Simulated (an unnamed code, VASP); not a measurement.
# AlAs in two plane-wave programs, part 2 of 3

Wanted: the spread between two codes on one cell, functional and k mesh. The cell is taken from a series of runs on this material, whose earlier steps may have relaxed, scaled, displaced or heated it; both programs get it as it stands.

VASP 6.6.1 and the unnamed code.

So far: Set-up; the unnamed code: zone-centre phonons, PBEsol, pair 1.

## Step 3: VASP: zone-centre phonons, PBEsol, pair 1

Level of this step: PBEsol; plane waves and PAW (Al, As) (VASP).

The same cell, functional and mesh now go to VASP, with its own data sets.

Lines of VASP's logs that name or quote its potential files are left out.

File INCAR:

```
SYSTEM = AlAs
PREC = Accurate
ENCUT = 500
EDIFF = 1E-08
NELM = 120
ISMEAR = 0
SIGMA = 0.01
LREAL = .FALSE.
ALGO = Normal
GGA = PS
NBANDS = 10
LORBIT = 11
LWAVE = .FALSE.
LCHARG = .FALSE.
ISIF = 2
LDIPOL = .TRUE.
IDIPOL = 3
DIPOL = 0.5 0.5 0.405
LVHAR = .TRUE.
IBRION = 8
LASPH = .TRUE.
GGA_COMPAT = .FALSE.
EFERMI = MIDGAP
NELMDL = -8
KPAR = 2
```

File POSCAR:

```
AlAs
1.0
    4.1874752634      0.0000000000      0.0000000000
   -2.0937376317      3.4869807268      0.0000000000
    0.0000000000      0.0000000000     24.7000000000
Al As
1 1
Direct
    0.3311476747      0.6622953494      0.4116616293
    0.6688523253      0.3377046506      0.3980549699
```

File KPOINTS:

```
Automatic mesh
0
Gamma
9 9 1
0 0 0
```

The projector-augmented-wave data sets are Al and As (PBE family, release 64).

Command:

```bash
mpirun -np 2 vasp_std
```

Numbers of over 12 decimals in the logs are rounded to 6 here.

The log of the run:

```text
[banner, memory and clock lines left out]
running    2 mpi-ranks, on    1 nodes
 distrk:  each k-point on    1 cores,    2 groups
 distr:  one band on    1 cores,    1 groups

 POSCAR found type information on POSCAR AlAs
 POSCAR found :  2 types and       2 ions
|                                                                             |
|               ----> ADVICE to this user running VASP <----                  |
|                                                                             |
|     You enforced a specific xc type in the INCAR file but a different       |
|     [... a line on the potential file left out ...]
|     I HOPE YOU KNOW WHAT YOU ARE DOING!                                     |
|                                                                             |

 LDA part: xc-table for (Slater+PW92), standard interpolation
 POSCAR, INCAR and KPOINTS ok, starting setup
 FFT: planning ... GRIDC
 FFT: planning ... GRID_SOFT
 FFT: planning ... GRID
 WAVECAR not read
 entering main loop
       N       E                     dE             d eps       ncg     rms          rms(c)
DAV:   1     0.402124548175E+02    0.40212E+02   -0.20053E+03   500   0.458E+02
DAV:   2    -0.455690321412E+01   -0.44769E+02   -0.41147E+02   750   0.737E+01
DAV:   3    -0.924502716475E+01   -0.46881E+01   -0.46810E+01   642   0.312E+01
DAV:   4    -0.937365213839E+01   -0.12862E+00   -0.12860E+00   796   0.623E+00
DAV:   5    -0.937449855545E+01   -0.84642E-03   -0.84640E-03   762   0.455E-01
DAV:   6    -0.937450659483E+01   -0.80394E-05   -0.80394E-05   774   0.502E-02
DAV:   7    -0.937450675900E+01   -0.16417E-06   -0.16406E-06   762   0.642E-03
DAV:   8    -0.937450676227E+01   -0.32728E-08   -0.32214E-08   794   0.851E-04    0.344E+00
DAV:   9    -0.895218137111E+01    0.42233E+00   -0.10320E+00   606   0.331E+00    0.183E+00
DAV:  10    -0.888285250453E+01    0.69329E-01   -0.30119E-01   738   0.199E+00    0.732E-01
DAV:  11    -0.887491556858E+01    0.79369E-02   -0.28711E-02   746   0.747E-01    0.152E-01
DAV:  12    -0.887447393008E+01    0.44164E-03   -0.30503E-03   806   0.248E-01    0.855E-02
DAV:  13    -0.887429280040E+01    0.18113E-03   -0.52565E-04   710   0.103E-01    0.381E-02
DAV:  14    -0.887405223551E+01    0.24056E-03   -0.53777E-04   742   0.904E-02    0.245E-02
[...]
DAV:  21    -0.887555899637E+01   -0.30286E-04   -0.19416E-06   632   0.391E-03    0.680E-04
DAV:  22    -0.887556459676E+01   -0.56004E-05   -0.12013E-07   750   0.115E-03    0.218E-04
DAV:  23    -0.887556762528E+01   -0.30285E-05   -0.97325E-08   644   0.920E-04    0.295E-04
DAV:  24    -0.887556810734E+01   -0.48206E-06   -0.81476E-09   778   0.318E-04    0.906E-05
DAV:  25    -0.887556829071E+01   -0.18337E-06   -0.23153E-09   644   0.169E-04    0.292E-05
DAV:  26    -0.887556833893E+01   -0.48213E-07   -0.11471E-10   752   0.678E-05    0.364E-05
DAV:  27    -0.887556835597E+01   -0.17045E-07    0.99144E-11   598   0.420E-05    0.723E-06
DAV:  28    -0.887556836052E+01   -0.45427E-08    0.23104E-10   710   0.265E-05
   1 F= -.88755684E+01 E0= -.88755684E+01  d E =0.000000E+00
 Linear response reoptimize wavefunctions to high precision
DAV:   1    -0.887556836471E+01   -0.41910E-08    0.31678E-10   678   0.149E-05
DAV:   2    -0.887556836471E+01   -0.29559E-11    0.34817E-10   836   0.138E-06
 Linear response DOF=           6
 Linear response progress:
  Degree of freedom:   1/  6
       N       E                     dE             d eps       ncg     rms          rms(c)
RMM:   1    -0.745242132367E-02   -0.74524E-02    0.10257E-02  2033   0.576E-01
RMM:   2    -0.668290389579E-02    0.76952E-03   -0.64208E-04  1407   0.150E-01    0.549E-02
RMM:   3    -0.662320720882E-02    0.59697E-04   -0.52143E-05  1315   0.423E-02    0.325E-02
RMM:   4    -0.659922639717E-02    0.23981E-04   -0.27290E-05  1443   0.297E-02    0.436E-03
RMM:   5    -0.659010689800E-02    0.91195E-05   -0.13025E-06  1501   0.650E-03    0.155E-03
RMM:   6    -0.658506047502E-02    0.50464E-05   -0.21727E-07  1542   0.233E-03    0.676E-04
RMM:   7    -0.658298695010E-02    0.20735E-05   -0.34516E-08  1592   0.913E-04    0.191E-04
RMM:   8    -0.658270722710E-02    0.27972E-06   -0.14114E-09  1611   0.317E-04    0.542E-05
RMM:   9    -0.658264719984E-02    0.60027E-07   -0.10030E-09  1538   0.132E-04    0.109E-05
RMM:  10    -0.658261848211E-02    0.28718E-07    0.13875E-10  1726   0.415E-05    0.604E-06
RMM:  11    -0.658260351874E-02    0.14963E-07    0.12910E-09  1583   0.185E-05    0.129E-06
RMM:  12    -0.658260419389E-02   -0.67515E-09    0.96296E-10  1737   0.923E-06    0.121E-06
 first order change of Fermi-energy   0.22097E-03
 force on displaced ion       1 direction 1 : -11.092   0.004   0.000
 Linear response progress:
  Degree of freedom:   2/  6
       N       E                     dE             d eps       ncg     rms          rms(c)
RMM:   1    -0.724852129941E-02   -0.72485E-02    0.88845E-03  1232   0.563E-01
RMM:   2    -0.653249784710E-02    0.71602E-03   -0.65530E-04   866   0.149E-01    0.552E-02
RMM:   3    -0.646436363594E-02    0.68134E-04   -0.53190E-05   814   0.424E-02    0.329E-02
RMM:   4    -0.643062430437E-02    0.33739E-04   -0.27647E-05   889   0.300E-02    0.433E-03
RMM:   5    -0.642124749904E-02    0.93768E-05   -0.13012E-06   943   0.646E-03    0.161E-03
[...]
RMM:   7    -0.912529217989E-02   -0.27741E-04   -0.16486E-06  1002   0.469E-03    0.101E-03
RMM:   8    -0.914083956981E-02   -0.15547E-04   -0.11044E-06  1029   0.299E-03    0.553E-04
RMM:   9    -0.914542950892E-02   -0.45899E-05   -0.78707E-07  1010   0.219E-03    0.282E-04
RMM:  10    -0.914584304593E-02   -0.41354E-06   -0.53239E-07  1059   0.172E-03    0.156E-04
RMM:  11    -0.914333315467E-02    0.25099E-05   -0.24759E-07  1056   0.109E-03    0.589E-05
RMM:  12    -0.914279018779E-02    0.54297E-06   -0.11294E-08  1050   0.273E-04    0.382E-05
RMM:  13    -0.914229205897E-02    0.49813E-06   -0.14051E-08  1052   0.287E-04    0.206E-05
RMM:  14    -0.914231590256E-02   -0.23844E-07   -0.82270E-10  1048   0.609E-05    0.131E-05
RMM:  15    -0.914245440955E-02   -0.13851E-06   -0.72246E-10  1044   0.767E-05    0.846E-06
RMM:  16    -0.914264714093E-02   -0.19273E-06   -0.13433E-10  1042   0.325E-05    0.463E-06
RMM:  17    -0.914284575292E-02   -0.19861E-06   -0.50964E-11  1056   0.265E-05    0.243E-06
RMM:  18    -0.914297553159E-02   -0.12978E-06    0.39503E-10  1015   0.173E-05    0.141E-06
RMM:  19    -0.914302518450E-02   -0.49653E-07    0.76918E-10   994   0.103E-05    0.828E-07
RMM:  20    -0.914304624742E-02   -0.21063E-07   -0.15640E-10   960   0.818E-06    0.293E-07
RMM:  21    -0.914305097464E-02   -0.47272E-08   -0.55088E-10   917   0.733E-06    0.178E-07
 first order change of Fermi-energy   0.55599E+00
 force on displaced ion       1 direction 3 :   0.000   0.097   1.433
 Linear response progress:
  Degree of freedom:   4/  6
       N       E                     dE             d eps       ncg     rms          rms(c)
RMM:   1    -0.454732373749E-01   -0.45473E-01    0.10227E-01  1904   0.117E+00
RMM:   2    -0.458203143464E-01   -0.34708E-03   -0.14826E-03  1449   0.236E-01    0.958E-02
RMM:   3    -0.459498845309E-01   -0.12957E-03   -0.23686E-04  1323   0.717E-02    0.524E-02
RMM:   4    -0.463227975975E-01   -0.37291E-03   -0.16631E-04  1454   0.544E-02    0.782E-03
RMM:   5    -0.463117791966E-01    0.11018E-04   -0.65209E-06  1476   0.136E-02    0.297E-03
RMM:   6    -0.463051583844E-01    0.66208E-05   -0.18779E-07  1661   0.274E-03    0.170E-03
RMM:   7    -0.463068102126E-01   -0.16518E-05   -0.52987E-08  1469   0.131E-03    0.334E-04
RMM:   8    -0.463094546731E-01   -0.26445E-05   -0.13882E-08  1584   0.560E-04    0.765E-05
RMM:   9    -0.463095792718E-01   -0.12460E-06   -0.37451E-09  1559   0.248E-04    0.397E-05
RMM:  10    -0.463097738124E-01   -0.19454E-06   -0.16338E-10  1725   0.656E-05    0.111E-05
RMM:  11    -0.463098129942E-01   -0.39182E-07    0.84473E-10  1653   0.301E-05    0.516E-06
RMM:  12    -0.463097830406E-01    0.29954E-07    0.89172E-11  1669   0.203E-05    0.194E-06
RMM:  13    -0.463097815897E-01    0.14509E-08   -0.25950E-09  1646   0.171E-05    0.256E-07
 first order change of Fermi-energy  -0.34730E-03
 force on displaced ion       2 direction 1 : -11.095   0.009  -0.000
 Linear response progress:
  Degree of freedom:   5/  6
       N       E                     dE             d eps       ncg     rms          rms(c)
RMM:   1    -0.448713004794E-01   -0.44871E-01    0.99218E-02  1159   0.116E+00
RMM:   2    -0.453650723732E-01   -0.49377E-03   -0.14775E-03   893   0.234E-01    0.919E-02
RMM:   3    -0.455077538585E-01   -0.14268E-03   -0.20123E-04   822   0.681E-02    0.510E-02
RMM:   4    -0.458734240104E-01   -0.36567E-03   -0.13843E-04   890   0.509E-02    0.729E-03
RMM:   5    -0.458679162491E-01    0.55078E-05   -0.52325E-06   912   0.123E-02    0.295E-03
RMM:   6    -0.458597591399E-01    0.81571E-05   -0.16988E-07   999   0.251E-03    0.157E-03
RMM:   7    -0.458616049088E-01   -0.18458E-05   -0.58434E-08   913   0.120E-03    0.308E-04
RMM:   8    -0.458639378064E-01   -0.23329E-05   -0.14463E-08   942   0.514E-04    0.784E-05
RMM:   9    -0.458639744565E-01   -0.36650E-07   -0.16797E-09   946   0.216E-04    0.441E-05
RMM:  10    -0.458642492112E-01   -0.27475E-06   -0.26351E-10   996   0.833E-05    0.204E-05
RMM:  11    -0.458642153735E-01    0.33838E-07    0.36731E-10  1008   0.448E-05    0.933E-06
RMM:  12    -0.458642134561E-01    0.19174E-08    0.95454E-10  1017   0.544E-05    0.709E-06
 first order change of Fermi-energy  -0.10462E-01
 force on displaced ion       2 direction 2 :  -0.000 -11.510   0.094
 Linear response progress:
  Degree of freedom:   6/  6
       N       E                     dE             d eps       ncg     rms          rms(c)
RMM:   1    -0.579697479297E-01   -0.57970E-01    0.35098E-02  1200   0.902E-01
RMM:   2    -0.579163326666E-01    0.53415E-04   -0.57799E-04   937   0.148E-01    0.548E-02
RMM:   3    -0.576313883174E-01    0.28494E-03   -0.41844E-04   919   0.705E-02    0.259E-02
[... 3 lines left out ...]
RMM:   7    -0.579974295928E-01   -0.69350E-04   -0.14974E-06   986   0.523E-03    0.103E-03
RMM:   8    -0.580199469475E-01   -0.22517E-04   -0.14445E-06  1026   0.337E-03    0.586E-04
RMM:   9    -0.580230079569E-01   -0.30610E-05   -0.67932E-07   987   0.208E-03    0.329E-04
RMM:  10    -0.580212335862E-01    0.17744E-05   -0.48480E-07  1050   0.166E-03    0.180E-04
RMM:  11    -0.580170859825E-01    0.41476E-05   -0.23392E-07  1033   0.106E-03    0.104E-04
RMM:  12    -0.580161289485E-01    0.95703E-06   -0.25231E-08  1053   0.374E-04    0.620E-05
RMM:  13    -0.580144984985E-01    0.16304E-05   -0.17354E-08  1057   0.316E-04    0.325E-05
RMM:  14    -0.580143484232E-01    0.15008E-06   -0.22228E-09  1048   0.858E-05    0.199E-05
RMM:  15    -0.580143670546E-01   -0.18631E-07   -0.16505E-09  1031   0.655E-05    0.885E-06
RMM:  16    -0.580145356784E-01   -0.16862E-06   -0.31860E-09  1023   0.389E-05    0.718E-06
RMM:  17    -0.580148844375E-01   -0.34876E-06   -0.96062E-09  1024   0.374E-05    0.308E-06
RMM:  18    -0.580150321358E-01   -0.14770E-06   -0.25197E-08  1006   0.237E-05    0.290E-06
RMM:  19    -0.580152470508E-01   -0.21491E-06   -0.18388E-08  1003   0.228E-05    0.138E-06
RMM:  20    -0.580152950060E-01   -0.47955E-07   -0.22551E-08   969   0.206E-05    0.328E-07
RMM:  21    -0.580153039225E-01   -0.89165E-08   -0.13770E-08   928   0.197E-05    0.378E-07
 first order change of Fermi-energy  -0.33374E+00
 force on displaced ion       2 direction 3 :  -0.000   0.092  -4.320
 Linear response finished
```

Parts of OUTCAR (step 3):

```text
ion  position               nearest neighbor table
   1  0.331  0.662  0.412-   2 2.38   2 2.40   2 2.40
   2  0.669  0.338  0.398-   1 2.38   1 2.40   1 2.40

  LATTYP: Found a base centered orthorhombic cell.
 ALAT       =     4.1874752634
 B/A-ratio  =     1.6654334688
 C/A-ratio  =     5.8985423068

 Subroutine GETGRP returns: Found  2 space group operations
 (whereof  2 operations were pure point group operations)

The static configuration has the point symmetry C_1h.

 Found     25 irreducible k-points:

   k-points           NKPTS =     25   k-points in BZ     NKDIM =     25   number of bands    NBANDS=     10

   dimension x,y,z NGX =    32 NGY =   30 NGZ =  180
   dimension x,y,z NGXF=    64 NGYF=   60 NGZF=  360

   ENCUT  =  500.0 eV  36.75 Ry    6.06 a.u.   7.63  7.42 45.03*2*pi/ulx,y,z

   NELECT =       8.0000    total number of electrons

 k-points in reciprocal lattice and weights: Automatic mesh
   0.00000000  0.00000000  0.00000000       0.012
   0.11111111  0.00000000  0.00000000       0.049
   0.22222222  0.00000000  0.00000000       0.049
   0.33333333  0.00000000  0.00000000       0.049
   0.44444444  0.00000000  0.00000000       0.049
   0.00000000  0.11111111  0.00000000       0.025
   0.11111111  0.11111111  0.00000000       0.049
   0.22222222  0.11111111  0.00000000       0.049
   0.33333333  0.11111111  0.00000000       0.049
[...]
0.00000000  0.44444444  0.00000000       0.025
   0.11111111  0.44444444  0.00000000       0.025

 dipolmoment           0.000000      0.000000     -0.047137 electrons x Angstroem

 average (electrostatic) potential at core
       1 -84.2361       2 -57.2739

  Total       -1.7536629     -0.5782643      0.0002635      0.0000000     -0.0012237      0.0000000
  in kB       -7.7903672     -2.5688469      0.0011704      0.0000000     -0.0054361      0.0000000
  external PRESSURE =      -3.4526812 kB  Pullay stress =       0.0000000 kB

  energy-cutoff  :      500.00
  volume of cell :      360.66
      direct lattice vectors                 reciprocal lattice vectors
     4.187475263  0.000000000  0.000000000     0.238807381  0.143390526  0.000000000
    -2.093737632  3.486980727  0.000000000     0.000000000  0.286781052  0.000000000
     0.000000000  0.000000000 24.700000000     0.000000000  0.000000000  0.040485830

 POSITION                                       TOTAL-FORCE (eV/Angst)
 -----------------------------------------------------------------------------------
      0.00000      2.30941     10.16804         0.000000     -0.003534      0.004499
      2.09374      1.17757      9.83196        -0.000000      0.003534     -0.004499
 -----------------------------------------------------------------------------------
    total drift:                                0.000001      0.000098      0.000025

 Eigenvectors and eigenvalues of the dynamical matrix
 ----------------------------------------------------

   1 f  =   11.906641 THz    74.811634 2PiTHz  397.162805 cm-1    49.241890 meV
             X         Y         Z           dx          dy          dz
      0.000000  2.309411 10.168042    -0.000000    0.857373   -0.006770
      2.093738  1.177570  9.831958     0.000000   -0.514626    0.005032

   2 f  =   11.690501 THz    73.453586 2PiTHz  389.953149 cm-1    48.348007 meV
             X         Y         Z           dx          dy          dz
      0.000000  2.309411 10.168042     0.857427    0.000000   -0.000000
      2.093738  1.177570  9.831958    -0.514605   -0.000000    0.000000

   3 f  =    4.024725 THz    25.288094 2PiTHz  134.250378 cm-1    16.644918 meV
             X         Y         Z           dx          dy          dz
      0.000000  2.309411 10.168042    -0.000000   -0.005675   -0.259524
      2.093738  1.177570  9.831958    -0.000000    0.003401    0.965714

   4 f/i=    0.000624 THz     0.003923 2PiTHz    0.020825 cm-1     0.002582 meV
             X         Y         Z           dx          dy          dz
      0.000000  2.309411 10.168042     0.514605    0.000000    0.000000
      2.093738  1.177570  9.831958     0.857427    0.000000    0.000000

   5 f/i=    0.001178 THz     0.007401 2PiTHz    0.039293 cm-1     0.004872 meV
             X         Y         Z           dx          dy          dz
      0.000000  2.309411 10.168042    -0.000000    0.514644    0.000003
      2.093738  1.177570  9.831958    -0.000000    0.857404    0.000005

   6 f/i=    3.885111 THz    24.410869 2PiTHz  129.593338 cm-1    16.067519 meV
             X         Y         Z           dx          dy          dz
      0.000000  2.309411 10.168042    -0.000000    0.004483    0.965713
      2.093738  1.177570  9.831958    -0.000000   -0.002696    0.259560

 ELASTIC MODULI CONTR FROM IONIC RELAXATION (kBar)
 Direction    XX          YY          ZZ          XY          YZ          ZX
 --------------------------------------------------------------------------------
 XX         -27.7704     28.6484     -0.1893     -0.0000    -10.7563     -0.0000
 YY          28.6484    -45.6865     -0.4442      0.0000     14.0132      0.0000
 ZZ          -0.1893     -0.4442     -0.0266     -0.0000      0.0423     -0.0000
 XY          -0.0000      0.0000     -0.0000    -22.3677     -0.0000    -11.4503
 YZ         -10.7563     14.0132      0.0423     -0.0000     -4.6936     -0.0000
 ZX          -0.0000      0.0000     -0.0000    -11.4503     -0.0000     -5.8615
 --------------------------------------------------------------------------------

 vacuum level on the upper side and lower side of the slab         0.856         1.440
```

The gap is read on the k-mesh alone, so it is an upper bound where the band edges lie off the mesh. Energies printed during the response cycles are not total energies of the cell. The PAW data sets were made with PBE, which is usual practice but a small mismatch for other functionals.

## Step 4: Comparison

Known differences besides the potentials themselves: fixed occupations in the unnamed code, narrow Gaussian smearing in VASP; the unnamed code cuts the interaction across the vacuum, VASP repeats the sheet with a dipole correction (LDIPOL); the data sets hold 18 valence electrons in the unnamed code (on its PAW soft_1 files) and 8 in VASP; the cutoff is 420 eV in the unnamed code and 500 eV in VASP; the unnamed code makes its cores anew for this functional, VASP keeps those of its PBE data sets. Total energies have different zeros and are not compared.

The two programs side by side:

```tsv
quantity	unnamed code	VASP	difference
frequency 1 of the sorted lists (cm⁻¹)	0.0	-129.6	+129.6
```

That frequency is where the two lists differ most. Here are all the zone-centre modes by rising frequency (cm⁻¹; imaginary ones negative). Three are rigid translations and should lie at zero:

```tsv
program	modes
unnamed code	0.0, 0.0, 0.0, 101.2, 387.2, 394.5
VASP	-129.6, 0.0, 0.0, 134.3, 390.0, 397.2
```

Not compared: the zone-centre modes one by one (VASP has an acoustic mode far from zero). Where the cell holds vacuum, a pressure given here is an average over it and none of the material.

## Step 5: Other set-ups

Further runs change the set-up of one program: the unnamed code's method, potentials or start, or VASP's data sets, cutoff or form of LDA. The table gives that difference for each run.

```tsv
run	frequency 1 of the sorted lists (cm⁻¹)
as above	130
VASP with the data sets Al and As_d and a cutoff of 600 eV	182
```

## A fault in the set-up: the dipole correction in a response run

The input of VASP's phonon run in step 3 combines linear response (IBRION = 8) with the dipole correction (LDIPOL). VASP doesn't warn of that, but in this version the combination can spoil the modes that move atoms along the normal. The modes show it: a free slab can be moved in any direction at no cost, so three of them must be zero, yet only two lie within 10 cm⁻¹ of zero.

The rerun leaves the dipole correction out. Changes to INCAR:

```diff
-LDIPOL = .TRUE.
-IDIPOL = 3
-DIPOL = 0.5 0.5 0.405
-LVHAR = .TRUE.
```

The runs side by side:

| run | LDIPOL |
| --- | --- |
| first run | on |
| rerun | off |
| finite displacements | on |

The modes in cm⁻¹, with imaginary ones negative and each column sorted, so that a row need not be the same vibration throughout:

| no. | first run | rerun | finite displacements | unnamed code, unchanged |
| --- | --- | --- | --- | --- |
| 1 | -129.6 | 0.0 | 0.0 | 0.0 |
| 2 | 0.0 | 0.0 | 0.0 | 0.0 |
| 3 | 0.0 | 0.0 | 0.0 | 0.0 |
| 4 | 134.3 | 99.0 | 99.6 | 101.2 |
| 5 | 390.0 | 389.9 | 390.0 | 387.2 |
| 6 | 397.2 | 397.2 | 397.2 | 394.5 |

Finite displacements (IBRION = 6) are an independent check, and do work with the dipole correction. Row by row, the rerun and that check differ by at most 0.7 cm⁻¹. Differences are taken before rounding. The first run was on 2 MPI ranks of AMD EPYC 9R45 (Zen 5), shared host. The new runs used another build of VASP 6.6.1, on 2 MPI ranks of AMD EPYC (Zen 3) in a virtual machine, shared host.

The same test was made on these other runs of the study (modes are numbered from the lowest):

| run | quantity | first | rerun |
| --- | --- | --- | --- |
| PBEsol phonon run, Al + As_d | mode 1 (cm⁻¹) | -182.2 | -0.8 |
|  | mode 4 (cm⁻¹) | 253.2 | 101.4 |

The run with the data sets Al and As_d had the dipole correction on too, so the difference in frequency given for it above doesn't measure what the data sets change. Row by row, its rerun and the unnamed code differ by at most 0.8 cm⁻¹.

Row by row, the first run and the rerun differ most at no. 1 (-129.6 against 0.0 cm⁻¹) and no. 4 (134.3 against 99.0 cm⁻¹). Row by row, the rerun and the unnamed code differ by at most 2.8 cm⁻¹. These values supersede the first ones. Other numbers and conclusions that rest on the first run may be off too.

(Part 2 of 3 ends here.)

[Lines on the potential files, build, host, timing and source positions are cut from VASP's logs without a mark.]

[Logs are printed without paths, hosts, clocks, repeated set-up lines and the standing remarks that a program may print on its own settings, such as how far it seeks lower states.]

[Hosts, paths, dates, database ids (printed as entryN), source tags and the programs' standing remarks are cut or masked in the printed files.]

[VASP runs that did not converge can be left out without a line of their own.]
